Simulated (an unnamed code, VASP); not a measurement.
## Pb in two plane-wave programs

One calculation is typed for both programs; each brings its own data sets. How far apart do they land? The cell is taken from a series of runs on this material, whose earlier steps may have relaxed, scaled, displaced or heated it; both programs get it as it stands.

Method: plane waves, with VASP 6.6.1 beside it; PBEsol, in the unnamed code.

**1. The structure**

The cell holds 3 atoms: 3 Pb. Cell: a = 3.360 Å, b = 3.360 Å, c = 33.700 Å, α = 90.0°, β = 90.0°, γ = 90.0°. It derives from Pb. Vacuum lies along c.

**2. VASP: zone-centre phonons, PBEsol**

Second derivatives magnify differences that forces hide, and they need a tight electronic threshold.

Lines of VASP's logs that name or quote its potential files are left out.

File INCAR:

```
SYSTEM = Pb
PREC = Accurate
ENCUT = 500
EDIFF = 1E-08
NELM = 120
ISMEAR = 1
SIGMA = 0.2
LREAL = .FALSE.
ALGO = Normal
GGA = PS
NBANDS = 27
LORBIT = 11
LWAVE = .FALSE.
LCHARG = .FALSE.
ISIF = 2
LDIPOL = .TRUE.
IDIPOL = 3
DIPOL = 0.5 0.5 0.266
LVHAR = .TRUE.
IBRION = 8
LASPH = .TRUE.
GGA_COMPAT = .FALSE.
NELMDL = -8
KPAR = 2
```

File POSCAR:

```
Pb
1.0
    2.3757363246      2.3757363246      0.0000000000
   -2.3757363246      2.3757363246      0.0000000000
    0.0000000000      0.0000000000     33.6999994000
Pb
3
Direct
    0.0000000000      0.0000000000      0.1925254773
    0.5000000000      0.5000000000      0.2663204795
    0.0000000000      0.0000000000      0.3401154817
```

File KPOINTS:

```
Automatic mesh
0
Gamma
12 12 1
0 0 0
```

The projector-augmented-wave data sets are Pb_d (PBE family, release 64).

Started as:

```
$ mpirun -np 2 vasp_std
```

Numbers of over 12 decimals in the logs are rounded to 6 here.

Output:

```text
[banner, memory and clock lines left out]
running    2 mpi-ranks, on    1 nodes
 distrk:  each k-point on    1 cores,    2 groups
 distr:  one band on    1 cores,    1 groups

 POSCAR found type information on POSCAR Pb
 POSCAR found :  1 types and       3 ions
|                                                                             |
|               ----> ADVICE to this user running VASP <----                  |
|                                                                             |
|     You enforced a specific xc type in the INCAR file but a different       |
|     [... a line on the potential file left out ...]
|     I HOPE YOU KNOW WHAT YOU ARE DOING!                                     |
|                                                                             |

 LDA part: xc-table for (Slater+PW92), standard interpolation
 POSCAR, INCAR and KPOINTS ok, starting setup
 FFT: planning ... GRIDC
 FFT: planning ... GRID_SOFT
 FFT: planning ... GRID
 WAVECAR not read
 entering main loop
       N       E                     dE             d eps       ncg     rms          rms(c)
DAV:   1     0.423917216706E+03    0.42392E+03   -0.17835E+04  1736   0.122E+03
DAV:   2     0.236350889059E+02   -0.40028E+03   -0.39582E+03  1695   0.378E+02
DAV:   3    -0.100715601255E+02   -0.33707E+02   -0.33386E+02  1838   0.154E+02
DAV:   4    -0.114002041737E+02   -0.13286E+01   -0.13272E+01  1878   0.422E+01
DAV:   5    -0.114426353091E+02   -0.42431E-01   -0.42430E-01  2157   0.577E+00
DAV:   6    -0.114440188918E+02   -0.13836E-02   -0.13836E-02  1973   0.104E+00
DAV:   7    -0.114440591382E+02   -0.40246E-04   -0.40246E-04  2392   0.133E-01
DAV:   8    -0.114440598303E+02   -0.69216E-06   -0.69183E-06  2182   0.161E-02    0.125E+00
DAV:   9    -0.113073394998E+02    0.13672E+00   -0.26327E-01  1933   0.714E+00    0.672E-01
DAV:  10    -0.112795480916E+02    0.27791E-01   -0.15546E-01  1754   0.398E+00    0.297E-01
DAV:  11    -0.112766918426E+02    0.28562E-02   -0.78513E-03  1909   0.104E+00    0.168E-01
DAV:  12    -0.112735512641E+02    0.31406E-02   -0.55457E-03  1938   0.479E-01    0.604E-02
DAV:  13    -0.112739696535E+02   -0.41839E-03   -0.46251E-04  1736   0.262E-01    0.420E-02
DAV:  14    -0.112742809042E+02   -0.31125E-03   -0.64532E-04  1978   0.320E-01    0.171E-02
[...]
DAV:  23    -0.112753229140E+02   -0.30297E-05   -0.10559E-07  1215   0.199E-03    0.170E-04
DAV:  24    -0.112753241338E+02   -0.12198E-05   -0.17726E-08  1182   0.135E-03    0.768E-05
DAV:  25    -0.112753250308E+02   -0.89694E-06   -0.16354E-08  1136   0.106E-03    0.887E-05
DAV:  26    -0.112753253845E+02   -0.35368E-06   -0.43021E-09  1136   0.151E-03    0.381E-05
DAV:  27    -0.112753254623E+02   -0.77856E-07    0.10598E-09  1126   0.499E-04    0.450E-05
DAV:  28    -0.112753254924E+02   -0.30070E-07    0.14881E-09  1032   0.363E-04    0.681E-06
DAV:  29    -0.112753255055E+02   -0.13104E-07    0.18785E-09  1012   0.179E-04    0.952E-06
DAV:  30    -0.112753255103E+02   -0.48476E-08    0.20569E-09   962   0.145E-04
   1 F= -.11275326E+02 E0= -.11272736E+02  d E =-.776748E-02
 Linear response reoptimize wavefunctions to high precision
DAV:   1    -0.112753255139E+02   -0.35570E-08    0.21238E-09  1026   0.111E-04
DAV:   2    -0.112753255139E+02   -0.14552E-10    0.21485E-09   990   0.514E-05
DAV:   3    -0.112753255138E+02    0.83674E-10    0.21655E-09   994   0.416E-05
 Linear response DOF=           4
 Linear response progress:
  Degree of freedom:   1/  4
       N       E                     dE             d eps       ncg     rms          rms(c)
RMM:   1    -0.321048719498E+00   -0.32105E+00   -0.20781E-01  3361   0.441E+00
RMM:   2    -0.323114174077E+00   -0.20655E-02   -0.11560E-02  3671   0.915E-01    0.227E-02
RMM:   3    -0.323225323180E+00   -0.11115E-03   -0.15883E-03  3905   0.287E-01    0.135E-02
RMM:   4    -0.323069262902E+00    0.15606E-03   -0.13029E-04  3733   0.883E-02    0.540E-03
RMM:   5    -0.323044291539E+00    0.24971E-04   -0.22064E-05  3938   0.320E-02    0.410E-03
RMM:   6    -0.323035768963E+00    0.85226E-05   -0.37885E-06  3922   0.109E-02    0.222E-03
RMM:   7    -0.323019929972E+00    0.15839E-04   -0.40658E-07  3869   0.490E-03    0.348E-04
RMM:   8    -0.323015291773E+00    0.46382E-05   -0.35534E-07  3923   0.198E-03    0.148E-04
RMM:   9    -0.323012979558E+00    0.23122E-05   -0.89571E-08  3807   0.875E-04    0.270E-05
RMM:  10    -0.323012995071E+00   -0.15513E-07   -0.95471E-08  3946   0.412E-04    0.170E-05
RMM:  11    -0.323013150612E+00   -0.15554E-06   -0.10940E-08  4062   0.221E-04    0.121E-05
RMM:  12    -0.323013253373E+00   -0.10276E-06   -0.31709E-08  4078   0.125E-04    0.261E-06
RMM:  13    -0.323013293676E+00   -0.40303E-07   -0.32475E-08  4117   0.775E-05    0.118E-06
RMM:  14    -0.323013298675E+00   -0.49985E-08   -0.20986E-08  4092   0.547E-05    0.688E-07
 first order change of Fermi-energy   0.33022E-04
 force on displaced ion       1 direction 1 :  -0.535   0.000  -0.005
 Linear response progress:
  Degree of freedom:   2/  4
       N       E                     dE             d eps       ncg     rms          rms(c)
RMM:   1    -0.684407311847E+00   -0.68441E+00   -0.62909E-01  1987   0.298E+01
RMM:   2    -0.488545623064E+00    0.19586E+00   -0.11831E+00  2227   0.141E+01    0.687E-01
RMM:   3    -0.675497790781E+00   -0.18695E+00    0.40065E-01  2017   0.557E+00    0.142E+00
RMM:   4    -0.368886202794E+00    0.30661E+00   -0.81851E-02  2230   0.223E+00    0.812E-02
RMM:   5    -0.369742969876E+00   -0.85677E-03   -0.10112E-02  2437   0.778E-01    0.602E-02
RMM:   6    -0.369974354168E+00   -0.23138E-03   -0.14077E-03  2473   0.290E-01    0.413E-02
RMM:   7    -0.370297870293E+00   -0.32352E-03   -0.54043E-04  2394   0.143E-01    0.143E-02
RMM:   8    -0.370457080862E+00   -0.15921E-03   -0.16400E-04  2641   0.694E-02    0.801E-03
RMM:   9    -0.370575312787E+00   -0.11823E-03   -0.47732E-05  2511   0.344E-02    0.379E-03
RMM:  10    -0.370638044697E+00   -0.62732E-04   -0.15086E-05  2496   0.159E-02    0.228E-03
RMM:  11    -0.370681070431E+00   -0.43026E-04   -0.56598E-06  2588   0.784E-03    0.120E-03
RMM:  12    -0.370700466471E+00   -0.19396E-04   -0.20471E-06  2648   0.406E-03    0.685E-04
RMM:  13    -0.370712394334E+00   -0.11928E-04   -0.16852E-06  2721   0.252E-03    0.335E-04
RMM:  14    -0.370718429441E+00   -0.60351E-05   -0.77440E-07  2718   0.146E-03    0.191E-04
[...]
RMM:  21    -0.370714485492E+00    0.18482E-06   -0.50011E-09  2803   0.780E-05    0.340E-06
RMM:  22    -0.370714416042E+00    0.69450E-07    0.25121E-10  2728   0.530E-05    0.122E-06
RMM:  23    -0.370714399591E+00    0.16451E-07   -0.39604E-09  2540   0.364E-05    0.683E-07
RMM:  24    -0.370714409876E+00   -0.10285E-07   -0.38712E-09  2719   0.341E-05    0.676E-07
RMM:  25    -0.370714423679E+00   -0.13803E-07   -0.94282E-10  2410   0.301E-05    0.612E-07
RMM:  26    -0.370714447731E+00   -0.24052E-07   -0.10779E-09  2378   0.296E-05    0.407E-07
RMM:  27    -0.370714468714E+00   -0.20983E-07   -0.24956E-10  2180   0.290E-05    0.157E-07
RMM:  28    -0.370714471987E+00   -0.32731E-08    0.10449E-10  1619   0.282E-05    0.763E-08
 first order change of Fermi-energy   0.50893E+00
 force on displaced ion       1 direction 3 :  -0.000   0.000  -1.871
 Linear response progress:
  Degree of freedom:   3/  4
       N       E                     dE             d eps       ncg     rms          rms(c)
RMM:   1    -0.321044488109E+00   -0.32104E+00   -0.19182E-01  3328   0.411E+00
RMM:   2    -0.323160531737E+00   -0.21160E-02   -0.12929E-02  3601   0.895E-01    0.249E-02
RMM:   3    -0.323306104977E+00   -0.14557E-03   -0.18535E-03  3861   0.285E-01    0.135E-02
RMM:   4    -0.323163065016E+00    0.14304E-03   -0.16376E-04  3728   0.889E-02    0.491E-03
RMM:   5    -0.323142498084E+00    0.20567E-04   -0.20648E-05  3835   0.298E-02    0.247E-03
RMM:   6    -0.323123462687E+00    0.19035E-04   -0.37664E-06  3849   0.112E-02    0.482E-04
RMM:   7    -0.323123175060E+00    0.28763E-06   -0.87942E-07  3840   0.411E-03    0.237E-04
RMM:   8    -0.323119619200E+00    0.35559E-05   -0.40638E-07  3896   0.168E-03    0.127E-04
RMM:   9    -0.323118073777E+00    0.15454E-05   -0.16012E-07  3903   0.737E-04    0.549E-05
RMM:  10    -0.323117380316E+00    0.69346E-06   -0.10623E-07  3926   0.334E-04    0.113E-05
RMM:  11    -0.323117273677E+00    0.10664E-06   -0.10321E-07  4065   0.154E-04    0.601E-06
RMM:  12    -0.323117304834E+00   -0.31157E-07   -0.67993E-08  4071   0.800E-05    0.125E-06
RMM:  13    -0.323117272205E+00    0.32629E-07   -0.71992E-08  3676   0.465E-05    0.861E-07
RMM:  14    -0.323117286177E+00   -0.13972E-07   -0.50692E-08  2926   0.293E-05    0.607E-07
RMM:  15    -0.323117282280E+00    0.38966E-08   -0.49233E-08  2820   0.213E-05    0.171E-07
 first order change of Fermi-energy   0.43030E-03
 force on displaced ion       2 direction 1 :  -1.090   0.000   0.000
 Linear response progress:
  Degree of freedom:   4/  4
       N       E                     dE             d eps       ncg     rms          rms(c)
RMM:   1    -0.689854460683E+00   -0.68985E+00   -0.10627E+00  2131   0.291E+01
RMM:   2    -0.462527631297E+00    0.22733E+00   -0.92889E-01  2231   0.136E+01    0.661E-01
RMM:   3    -0.596131105303E+00   -0.13360E+00    0.98526E-01  2198   0.523E+00    0.138E+00
RMM:   4    -0.378546952929E+00    0.21758E+00   -0.15293E-01  1970   0.197E+00    0.809E-02
RMM:   5    -0.371610429597E+00    0.69365E-02   -0.17611E-02  2399   0.811E-01    0.524E-02
RMM:   6    -0.371275672585E+00    0.33476E-03   -0.25054E-03  2528   0.260E-01    0.424E-02
RMM:   7    -0.371416848325E+00   -0.14118E-03   -0.69733E-04  2524   0.114E-01    0.136E-02
RMM:   8    -0.371524339128E+00   -0.10749E-03   -0.20229E-04  2499   0.587E-02    0.807E-03
RMM:   9    -0.371576577929E+00   -0.52239E-04   -0.54738E-05  2646   0.333E-02    0.426E-03
RMM:  10    -0.371606439522E+00   -0.29862E-04   -0.17312E-05  2558   0.149E-02    0.237E-03
RMM:  11    -0.371625167925E+00   -0.18728E-04   -0.66436E-06  2252   0.106E-02    0.116E-03
RMM:  12    -0.371642652731E+00   -0.17485E-04   -0.32781E-06  2680   0.521E-03    0.997E-04
RMM:  13    -0.371657171012E+00   -0.14518E-04   -0.17062E-06  2330   0.400E-03    0.382E-04
RMM:  14    -0.371655850501E+00    0.13205E-05   -0.67132E-07  2718   0.223E-03    0.268E-04
RMM:  15    -0.371654917782E+00    0.93272E-06    0.59928E-07  2323   0.118E-03    0.123E-04
RMM:  16    -0.371653646926E+00    0.12709E-05    0.17622E-07  2476   0.760E-04    0.710E-05
RMM:  17    -0.371652967024E+00    0.67990E-06    0.24817E-07  2720   0.360E-04    0.503E-05
RMM:  18    -0.371650901253E+00    0.20658E-05    0.20582E-07  2459   0.273E-04    0.258E-05
RMM:  19    -0.371650817869E+00    0.83383E-07    0.12262E-07  2637   0.138E-04    0.197E-05
RMM:  20    -0.371650345107E+00    0.47276E-06    0.12067E-07  2305   0.164E-04    0.772E-06
RMM:  21    -0.371650220191E+00    0.12492E-06    0.60093E-08  2687   0.755E-05    0.538E-06
RMM:  22    -0.371650137682E+00    0.82509E-07    0.46317E-08  2318   0.528E-05    0.200E-06
RMM:  23    -0.371650142071E+00   -0.43889E-08    0.25368E-08  2703   0.342E-05    0.901E-07
 first order change of Fermi-energy   0.53650E-01
 force on displaced ion       2 direction 3 :  -0.000  -0.000  -2.117
 Linear response finished
```

From OUTCAR (step 2):

```text
ion  position               nearest neighbor table
   1  0.000  0.000  0.193-   2 3.44   2 3.44   2 3.44   2 3.44
   2  0.500  0.500  0.266-   1 3.44   3 3.44   1 3.44   3 3.44   1 3.44   3 3.44   1 3.44   3 3.44

  LATTYP: Found a simple tetragonal cell.
 ALAT       =     3.3597985309
 C/A-ratio  =    10.0303631573

 Subroutine GETGRP returns: Found 16 space group operations
 (whereof  8 operations were pure point group operations)

The static configuration has the point symmetry C_4v.
 The point group associated with its full space group is D_4h.

 Found     28 irreducible k-points:

   k-points           NKPTS =     28   k-points in BZ     NKDIM =     28   number of bands    NBANDS=     27

   dimension x,y,z NGX =    28 NGY =   28 NGZ =  250
   dimension x,y,z NGXF=    56 NGYF=   56 NGZF=  500

   ENCUT  =  500.0 eV  36.75 Ry    6.06 a.u.   6.13  6.13 61.44*2*pi/ulx,y,z

   NELECT =      42.0000    total number of electrons

 k-points in reciprocal lattice and weights: Automatic mesh
   0.00000000  0.00000000  0.00000000       0.007
   0.08333333  0.00000000  0.00000000       0.028
   0.16666667  0.00000000  0.00000000       0.028
   0.25000000  0.00000000  0.00000000       0.028
   0.33333333  0.00000000  0.00000000       0.028
   0.41666667  0.00000000  0.00000000       0.028
   0.50000000  0.00000000  0.00000000       0.014
   0.08333333  0.08333333  0.00000000       0.028
   0.16666667  0.08333333  0.00000000       0.056
[...]
0.50000000  0.41666667  0.00000000       0.028
   0.50000000  0.50000000  0.00000000       0.007

 dipolmoment           0.000000      0.000000      0.000001 electrons x Angstroem

 average (electrostatic) potential at core
       1 -98.4684       2 -98.3596       3 -98.4683

  Total       -0.0523650     -0.0523650     -0.0488416      0.0000000      0.0000000     -0.0000000
  in kB       -0.2205441     -0.2205441     -0.2057046      0.0000000      0.0000000     -0.0000000
  external PRESSURE =      -0.2155976 kB  Pullay stress =       0.0000000 kB

  energy-cutoff  :      500.00
  volume of cell :      380.41
      direct lattice vectors                 reciprocal lattice vectors
     2.375736325  2.375736325  0.000000000     0.210461066  0.210461066  0.000000000
    -2.375736325  2.375736325  0.000000000    -0.210461066  0.210461066  0.000000000
     0.000000000  0.000000000 33.699999400     0.000000000  0.000000000  0.029673591

 POSITION                                       TOTAL-FORCE (eV/Angst)
 -----------------------------------------------------------------------------------
      0.00000      0.00000      6.48811        -0.000000      0.000000      0.000721
      0.00000      2.37574      8.97500         0.000000     -0.000000      0.000000
      0.00000      0.00000     11.46189         0.000000      0.000000     -0.000721
 -----------------------------------------------------------------------------------
    total drift:                                0.000000     -0.000000      0.000163

 Eigenvectors and eigenvalues of the dynamical matrix
 ----------------------------------------------------

   1 f  =    2.264052 THz    14.225456 2PiTHz   75.520632 cm-1     9.363361 meV
             X         Y         Z           dx          dy          dz
      0.000000  0.000000  6.488108     0.000000   -0.000000   -0.499235
      0.000000  2.375736  8.975000    -0.000000    0.000000    0.708186
      0.000000  0.000000 11.461892     0.000000    0.000000   -0.499235

   2 f  =    1.390592 THz     8.737344 2PiTHz   46.385140 cm-1     5.751022 meV
             X         Y         Z           dx          dy          dz
      0.000000  0.000000  6.488108     0.000000    0.000000   -0.707107
      0.000000  2.375736  8.975000    -0.000000   -0.000000    0.000000
      0.000000  0.000000 11.461892     0.000000    0.000000    0.707107

   3 f  =    1.389187 THz     8.728520 2PiTHz   46.338291 cm-1     5.745213 meV
             X         Y         Z           dx          dy          dz
      0.000000  0.000000  6.488108     0.172930   -0.370308    0.000000
      0.000000  2.375736  8.975000    -0.345291    0.739398   -0.000000
      0.000000  0.000000 11.461892     0.172930   -0.370308   -0.000000

   4 f  =    1.389187 THz     8.728520 2PiTHz   46.338291 cm-1     5.745213 meV
             X         Y         Z           dx          dy          dz
      0.000000  0.000000  6.488108    -0.370308   -0.172930   -0.000000
      0.000000  2.375736  8.975000     0.739398    0.345291    0.000000
      0.000000  0.000000 11.461892    -0.370308   -0.172930    0.000000

   5 f  =    0.785363 THz     4.934582 2PiTHz   26.196891 cm-1     3.247999 meV
             X         Y         Z           dx          dy          dz
      0.000000  0.000000  6.488108     0.232538   -0.667777    0.000000
      0.000000  2.375736  8.975000    -0.000000    0.000000    0.000000
      0.000000  0.000000 11.461892    -0.232538    0.667777    0.000000

   6 f  =    0.785363 THz     4.934582 2PiTHz   26.196891 cm-1     3.247999 meV
             X         Y         Z           dx          dy          dz
      0.000000  0.000000  6.488108     0.667777    0.232538    0.000000
      0.000000  2.375736  8.975000     0.000000    0.000000    0.000000
      0.000000  0.000000 11.461892    -0.667777   -0.232538    0.000000

   7 f/i=    0.001078 THz     0.006775 2PiTHz    0.035968 cm-1     0.004459 meV
             X         Y         Z           dx          dy          dz
      0.000000  0.000000  6.488108     0.119777   -0.564465    0.000000
      0.000000  2.375736  8.975000     0.119974   -0.565395    0.000000
      0.000000  0.000000 11.461892     0.119777   -0.564465    0.000000

   8 f/i=    0.001078 THz     0.006775 2PiTHz    0.035968 cm-1     0.004459 meV
             X         Y         Z           dx          dy          dz
      0.000000  0.000000  6.488108    -0.564465   -0.119777    0.000000
      0.000000  2.375736  8.975000    -0.565395   -0.119974    0.000000
      0.000000  0.000000 11.461892    -0.564465   -0.119777    0.000000

   9 f/i=    0.384890 THz     2.418332 2PiTHz   12.838534 cm-1     1.591775 meV
             X         Y         Z           dx          dy          dz
      0.000000  0.000000  6.488108     0.000000    0.000000    0.500763
      0.000000  2.375736  8.975000     0.000000    0.000000    0.706026
      0.000000  0.000000 11.461892     0.000000    0.000000    0.500763

 ELASTIC MODULI CONTR FROM IONIC RELAXATION (kBar)
 Direction    XX          YY          ZZ          XY          YZ          ZX
 --------------------------------------------------------------------------------
 XX          -1.6242     -1.6242      0.6087      0.0000     -0.0000     -0.0000
 YY          -1.6242     -1.6242      0.6087      0.0000     -0.0000     -0.0000
 ZZ           0.6087      0.6087     -0.2281      0.0000      0.0000      0.0000
 XY           0.0000      0.0000      0.0000      0.0000      0.0000      0.0000
 YZ          -0.0000     -0.0000      0.0000      0.0000     -8.8289      0.0000
 ZX          -0.0000     -0.0000      0.0000      0.0000      0.0000    -30.4658
 --------------------------------------------------------------------------------

 vacuum level on the upper side and lower side of the slab         2.630         2.630
```

Energies printed during the response cycles are not total energies of the cell. The PAW data sets were made with PBE, which is usual practice but a small mismatch for other functionals.

**Rerun: the dipole correction in a response run**

The input of VASP's phonon run in step 2 combines linear response (IBRION = 8) with the dipole correction (LDIPOL). VASP doesn't warn of that, but in this version the combination can spoil the modes that move atoms along the normal. The modes show it: a free slab can be moved in any direction at no cost, so three of them must be zero, yet only two lie within 10 cm⁻¹ of zero.

The rerun leaves the dipole correction out. Changes to INCAR:

```diff
-LDIPOL = .TRUE.
-IDIPOL = 3
-DIPOL = 0.5 0.5 0.266
-LVHAR = .TRUE.
-KPAR = 2
+KPAR = 8
```

KPAR shares the k points among the ranks. The runs of the test:

| run | LDIPOL |
| --- | --- |
| first run | on |
| rerun | off |
| finite displacements | on |

The modes in cm⁻¹, with imaginary ones negative and each column sorted, so that a row need not be the same vibration throughout:

| no. | first run | rerun | finite displacements |
| --- | --- | --- | --- |
| 1 | -12.8 | -0.1 | -0.1 |
| 2 | 0.0 | 0.0 | -0.1 |
| 3 | 0.0 | 0.0 | 0.0 |
| 4 | 26.2 | 26.2 | 25.9 |
| 5 | 26.2 | 26.2 | 25.9 |
| 6 | 46.3 | 46.3 | 46.1 |
| 7 | 46.3 | 46.3 | 46.1 |
| 8 | 46.4 | 46.6 | 46.8 |
| 9 | 75.5 | 74.4 | 74.4 |

Finite displacements (IBRION = 6) are an independent check, and do work with the dipole correction. Row by row, the rerun and that check differ by at most 0.4 cm⁻¹. The first run was on 2 MPI ranks of Intel Xeon Platinum 8375C at 2.90GHz (Ice Lake), shared host. The new runs used another build of VASP 6.6.1, on 8 MPI ranks of AMD EPYC (Zen 3) in a virtual machine, shared host.

Row by row, the first run and the rerun differ most at no. 1 (-12.8 against -0.1 cm⁻¹). The new values replace the first ones. The other numbers above are still those of the first settings.

(Continued in part 2 of 2.)

[Lines on the potential files, build, host, timing and source positions are cut from VASP's logs without a mark.]

[Logs are printed without paths, hosts, clocks, repeated set-up lines and the standing remarks that a program may print on its own settings, such as how far it seeks lower states.]

[Hosts, paths, dates, database ids (printed as entryN), source tags and the programs' standing remarks are cut or masked in the printed files.]

[VASP runs that did not converge can be left out without a line of their own.]
